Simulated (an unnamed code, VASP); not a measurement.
# SnO2 in two plane-wave programs, part 2 of 2

One calculation is typed for both programs; each brings its own data sets. How far apart do they land? The cell is taken from a series of runs on this material, whose earlier steps may have relaxed, scaled, displaced or heated it; both programs get it as it stands.

VASP 6.6.1 and the unnamed code.

So far: Starting point; VASP: zone-centre phonons, PBE.

### 3. The unnamed code: zone-centre phonons, PBE

Level of this step: the unnamed code beside VASP: Kohn-Sham DFT, plane waves, PBE (unnamed code).

The unnamed code runs on its PAW soft_1 files.

The same cell, functional, mesh and smearing now go to the unnamed code, which takes its cutoff from its data sets.

File input.yaml:

```yaml
crystal:
  lattice:
    - [3.2564973223, 0.0, 0.0]
    - [-1.6282486611, 2.8202094085, 0.0]
    - [0.0, 0.0, 28.7]
  atoms:
    - { symbol: Sn, position: [0.3333333333, 0.6666666667, 0.3484320557] }
    - { symbol: O, position: [0.6666666667, 0.3333333333, 0.3910107621] }
    - { symbol: O, position: [0.6666666667, 0.3333333333, 0.3058533493] }
  periodic: [true, true, false]
kpoints:
  mp_grid: { grid: [12, 12, 1] }
hamiltonian:
  xc: pbe
  pseudopotentials: { kind: paw, paw: { folder: soft_1 } }
scf:
  occupations: { method: gaussian, width: 0.02 }
output:
  eigenvalues: true
phonons:
  method: dfpt
```

Run with:

```
$ dft run input.yaml --threads 4 --pin off --max-ram 16384MiB --backend cpu --events-out ev --progress --plain --runs-dir out
```

Numbers of over 12 decimals in the logs are rounded to 6 here.

What it wrote:

```text
Warning: crystal.symmetry: narrowed to the stabiliser of the run's FFT grids — unitary ops 12 → 6. A phonons.method: dfpt run fills in the rows of the dynamical matrix that it does not solve by its symmetry operations, which is exact only for operations that map its FFT grids onto themselves: filled in by any other, the frequencies could depend on the order in which like atoms are typed, or, by more than the grids' own error, on where the crystal sits among the grids' points. Excluded: 6 operations. The run can therefore solve more perturbations, solve them on more k-points, or both, and cost more. [rest of the remark cut]
Engine: dft, aarch64-unknown-linux-gnu
Pseudopotentials: kind: paw
Pseudopotential: Sn, paw, valence charge 14, recommended cutoff 420 eV (normal), soft_1/Sn.paw
Pseudopotential: O, paw, valence charge 6, recommended cutoff 420 eV (normal), soft_1/O.paw
Functional definition: PBE
  parameter kappa = 0.804
  parameter beta = 0.066725
  exchange = pbe_x(kappa = kappa, mu = beta*pi^2/3)
  correlation = pbe_c(beta = beta)
Crystal: 3 atoms, lattice volume = 263.581 Å³
Basis set: ecut = 420 eV, 5243 PW (Γ), exchange–correlation on 48×48×384 points (8 copies of the dense FFT grid, shifted against one another)
Bands: 17, of which v1, the nominal top of the filled ones, is band 13 counted from 1 (12 counted from 0)
Symmetry: 12 space group operations
k-points: 43 of 144 (irreducible under 2 space group operations, time reversal used)
Non-local potential: Sn, projectors of the file, l = 0: 2, l = 1: 2, l = 2: 2, l = 3: 1
Non-local potential: O, projectors of the file, l = 0: 2, l = 1: 2, l = 2: 1
PAW form: soft (Blöchl's): semilocal exchange-correlation on the pseudo side does not see the compensation charge
PAW one-centre angular grid: Sn, 590 points (default); XC on 64 Gauss nodes
PAW one-centre angular grid: O, 110 points (default); XC on 64 Gauss nodes
Initial density: superposition of atomic densities (neutral atoms: chi_scale 0, normalization atom)
Initial wavefunctions: pseudopotential atomic-orbital guess
Functional: x = pbe(κ = 0.804, μ = 0.219515), c = pbe(β = 0.066725)
SCF iter   1: F=—  HF=-7159.975242 eV  |F-HF|=—  |Δ(HF+E_count)|=         —  Δρ=5.95e-2  dr2=1.19e1  ethr=3.10e-3  ⟨swp⟩=10.1  Hψ=5592  notcnv=0
preconditioner: auto → none  [insulator: Δε(μ)=1.832 eV  Ē_g=17.877 eV  σ=0.020 eV  W_gap=1.00  n_scr=16 (ndim 8)  ℏωp=11.7 eV  f_vac=0.800  D(μ)=0.00/eV (n_scr^D=0)  ε∞_Penn≈1.4]
SCF iter   2: F=—  HF=-7158.683750 eV  |F-HF|=—  |Δ(HF+E_count)|=    1.29e0  Δρ=5.68e-2  dr2=7.15e0  ethr=3.10e-3  ⟨swp⟩=5.6  Hψ=2955  notcnv=0
preconditioner: auto → LDOS  [metal: Δε(μ)=0.018 eV  Ē_g=18.130 eV  σ=0.020 eV  W_gap=0.44  n_scr=16 (ndim 8)  ℏωp=11.7 eV  f_vac=0.807  D(μ)=5.97/eV (n_scr^D=18)  β→1.0]
SCF iter   3: F=—  HF=-7156.926687 eV  |F-HF|=—  |Δ(HF+E_count)|=    1.76e0  Δρ=5.97e-3  dr2=6.21e-2  ethr=3.10e-3  ⟨swp⟩=5.3  Hψ=2729  notcnv=0
SCF iter   4: F=—  HF=-7156.920500 eV  |F-HF|=—  |Δ(HF+E_count)|=   6.19e-3  Δρ=1.17e-3  dr2=2.85e-3  ethr=2.39e-4  ⟨swp⟩=3.9  Hψ=2024  notcnv=0
SCF iter   5: F=—  HF=-7156.919752 eV  |F-HF|=—  |Δ(HF+E_count)|=   7.48e-4  Δρ=1.97e-4  dr2=6.93e-5  ethr=1.10e-5  ⟨swp⟩=3.8  Hψ=1809  notcnv=0
SCF iter   6: F=—  HF=-7156.919830 eV  |F-HF|=—  |Δ(HF+E_count)|=   7.79e-5  Δρ=8.18e-5  dr2=1.60e-5  ethr=2.66e-7  ⟨swp⟩=3.5  Hψ=1822  notcnv=0
SCF iter   7: F=—  HF=-7156.919835 eV  |F-HF|=—  |Δ(HF+E_count)|=   5.24e-6  Δρ=1.43e-5  dr2=3.78e-7  ethr=6.17e-8  ⟨swp⟩=3.1  Hψ=1608  notcnv=0
SCF iter   8: F=—  HF=-7156.919839 eV  |F-HF|=—  |Δ(HF+E_count)|=   3.36e-6  Δρ=4.43e-6  dr2=3.11e-8  ethr=1.45e-9  ⟨swp⟩=3.4  Hψ=1815  notcnv=0
SCF iter   9: F=—  HF=-7156.919839 eV  |F-HF|=—  |Δ(HF+E_count)|=   1.18e-7  Δρ=6.85e-7  dr2=1.12e-9  ethr=1.20e-10  ⟨swp⟩=3.7  Hψ=1633  notcnv=0
SCF iter  10: F=-7156.919839 eV  HF=-7156.919839 eV  |F-HF|=5.46e-10  |Δ(HF+E_count)|=   1.34e-8  Δρ=7.03e-8  dr2=9.80e-12  ethr=1.00e-12  ⟨swp⟩=12.3  Hψ=7343  notcnv=0
SCF 1 converged in 10 iterations: F = -7156.919839 eV  dr2 = 9.80e-12
  greatest PAW one-centre occupation: 0.994 electrons in one spin orbital (limit 2), on the Sn atom at site 0 (counted from 0), in its partial waves of l = 2
DFPT response loops at Γ: preconditioner auto → none (partly filled bands, converged f_vac=0.811); β = 0.50; Broyden in place of MSR1
SCF converged after 10 iterations
Free energy (F): -7156.919839 eV
Harris-Foulkes:  -7156.919839 eV  (|F-HF|=5.46e-10)
Internal energy: -7156.919811 eV  (E = F + TS)
E sigma→0 (E₀):  -7156.919825 eV
Entropy (-TS):   -0.000028 eV (-0.009 meV/atom)
Fermi energy:    -8.085047 eV
--- Per-component energies (eV) ---
  E_band       = -519.969834
  E_kinetic    = 498.438837
  E_local      = -42049.466911  (includes V_loc(G=0)·N_el)
  E_nonlocal   = 248.689965
  E_hartree    = 20726.490097
  E_xc         = -265.933232
  E_vxc        = -259.021548  (∫ρ·V_xc dr)
  E_paw        = -4695.714635  (= ΣΔE_a)
  E_vpaw       = -411.591826  (= ΣTr[D̂ρ^β])
  E_aug_tail   = 0.001745  (compensation charges beyond the density's cutoff)
  E_ewald      = 18380.574323
  E_smearing   = -0.000028  (= −TS)
  E_closure    = -0.000000  (closes the sum)
  Σ components = -7156.919839   (vs F -7156.919839, Δ=0.00e0)
--- Band table (eV; the first three rows and the last of 43) ---
  k-point 0: bands = [... 9 lower, -9.8001, -9.1355, -9.1355, -8.6148, -8.0580, -3.3745, -0.3734, -0.1288]
  k-point 1: bands = [... 9 lower, -9.8821, -9.3626, -9.1467, -8.5846, -7.6781, -3.0729, -0.2689, -0.0020]
  k-point 2: bands = [... 9 lower, -10.1001, -9.8998, -9.1770, -8.5040, -6.9785, -2.3258, -0.9132, 0.1049]
  k-point 42: bands = [... 9 lower, -11.2031, -11.1240, -9.7455, -8.1704, -4.9148, -3.3133, 0.3585, 0.3815]
--- Phonons (Γ-DFPT): 6 representative perturbations + reference, on 43 of 144 k-points (Σ response iterations 27) ---
  ASR residual: 8.925e-5 → 0.000e0 eV/Å²; symmetrization residual: 1.499e-5 eV/Å²
  The last average, over the group as it would stand without the narrowing to the FFT grids, took up to 4.083e-6 eV/Å² of the zone centre's force constants
  ASR residual per site (eV/Å²): 8.92e-5 8.26e-5 3.69e-5
  Γ frequencies (cm⁻¹): -211.16 -211.16 0.00 0.00 0.00 258.05 258.05 441.48 594.65
  non-analytic LO–TO correction: not included (Born effective charges unavailable; polar crystals: no LO–TO splitting at Γ)
```

The job ended after 38 s (4 threads of Arm Neoverse V1, shared host; peak memory 1 GiB).

### 4. Comparison

Known differences besides the potentials themselves: the unnamed code cuts the interaction across the vacuum, VASP repeats the sheet with a dipole correction (LDIPOL); the cutoff is 420 eV in the unnamed code and 600 eV in VASP. Total energies have different zeros and are not compared.

Compared:

```tsv
quantity	unnamed code	VASP	difference
frequency 3 of the sorted lists (cm⁻¹)	0.0	-33.6	+33.6
```

That frequency is where the two lists differ most. Here are all the zone-centre modes by rising frequency (cm⁻¹; imaginary ones negative). Three are rigid translations and should lie at zero:

```tsv
program	modes
unnamed code	-211.2, -211.2, 0.0, 0.0, 0.0, 258.1, 258.1, 441.5, 594.6
VASP	-205.6, -205.6, -33.6, -0.1, -0.1, 264.0, 264.0, 465.3, 563.4
```

Not compared: the zone-centre modes one by one (VASP has an acoustic mode far from zero). Where the cell holds vacuum, a pressure given here is an average over it and none of the material.

### 5. Outcome

```json
{"difference in frequency 3 of the sorted lists (zone-centre phonons, PBE)": "34 cm⁻¹"}
```

The difference in frequency 3 of the sorted lists is 34 cm⁻¹ (zone-centre phonons, PBE). What causes the difference of the zone-centre phonons, PBE pair stays open here. How closely two codes agree says nothing of how well the functional describes the real material.

### Correction: the dipole correction in a response run

The run discussed here is shown in an earlier part, not in this one.

The input of VASP's phonon run of SnO2 at PBE combines linear response (IBRION = 8) with the dipole correction (LDIPOL). VASP doesn't warn of that, but in this version the combination can spoil the modes that move atoms along the normal. The modes show it: a free slab can be moved in any direction at no cost, so three of them must be zero, yet only two lie within 10 cm⁻¹ of zero.

The rerun leaves the dipole correction out. Changes to INCAR:

```diff
-LDIPOL = .TRUE.
-IDIPOL = 3
-DIPOL = 0.5 0.5 0.348
-LVHAR = .TRUE.
-KPAR = 2
+KPAR = 4
```

KPAR shares the k points among the ranks. The runs of the test:

| run | LDIPOL |
| --- | --- |
| first run | on |
| rerun | off |
| finite displacements | on |

The modes in cm⁻¹, with imaginary ones negative and each column sorted, so that a row need not be the same vibration throughout:

| no. | first run | rerun | finite displacements | unnamed code, unchanged |
| --- | --- | --- | --- | --- |
| 1 | -205.6 | -205.6 | -205.6 | -211.2 |
| 2 | -205.6 | -205.6 | -205.6 | -211.2 |
| 3 | -33.6 | -0.1 | -0.2 | 0.0 |
| 4 | -0.1 | -0.1 | -0.1 | 0.0 |
| 5 | -0.1 | 0.0 | -0.1 | 0.0 |
| 6 | 264.0 | 264.0 | 264.2 | 258.1 |
| 7 | 264.0 | 264.0 | 264.2 | 258.1 |
| 8 | 465.3 | 440.6 | 443.4 | 441.5 |
| 9 | 563.4 | 562.7 | 565.0 | 594.6 |

Finite displacements (IBRION = 6) are an independent check, and do work with the dipole correction. Row by row, the rerun and that check differ by at most 2.8 cm⁻¹. The first run was on 2 MPI ranks of AMD EPYC 9R45 (Zen 5), shared host. The new runs used another build of VASP 6.6.1, on 4 MPI ranks of AMD EPYC (Zen 4) in a virtual machine, shared host.

Row by row, the first run and the rerun differ most at no. 3 (-33.6 against -0.1 cm⁻¹) and no. 8 (465.3 against 440.6 cm⁻¹). Row by row, the rerun and the unnamed code differ most at no. 6 (264.0 against 258.1 cm⁻¹), no. 7 (264.0 against 258.1 cm⁻¹) and no. 9 (562.7 against 594.6 cm⁻¹). These values supersede the first ones. Other numbers and conclusions above still rest on the first settings, and may be off too.

[Lines on the potential files, build, host, timing and source positions are cut from VASP's logs without a mark.]

[Logs are printed without paths, hosts, clocks, repeated set-up lines and the standing remarks that a program may print on its own settings, such as how far it seeks lower states.]

[Hosts, paths, dates, database ids (printed as entryN), source tags and the programs' standing remarks are cut or masked in the printed files.]

[VASP runs that did not converge can be left out without a line of their own.]
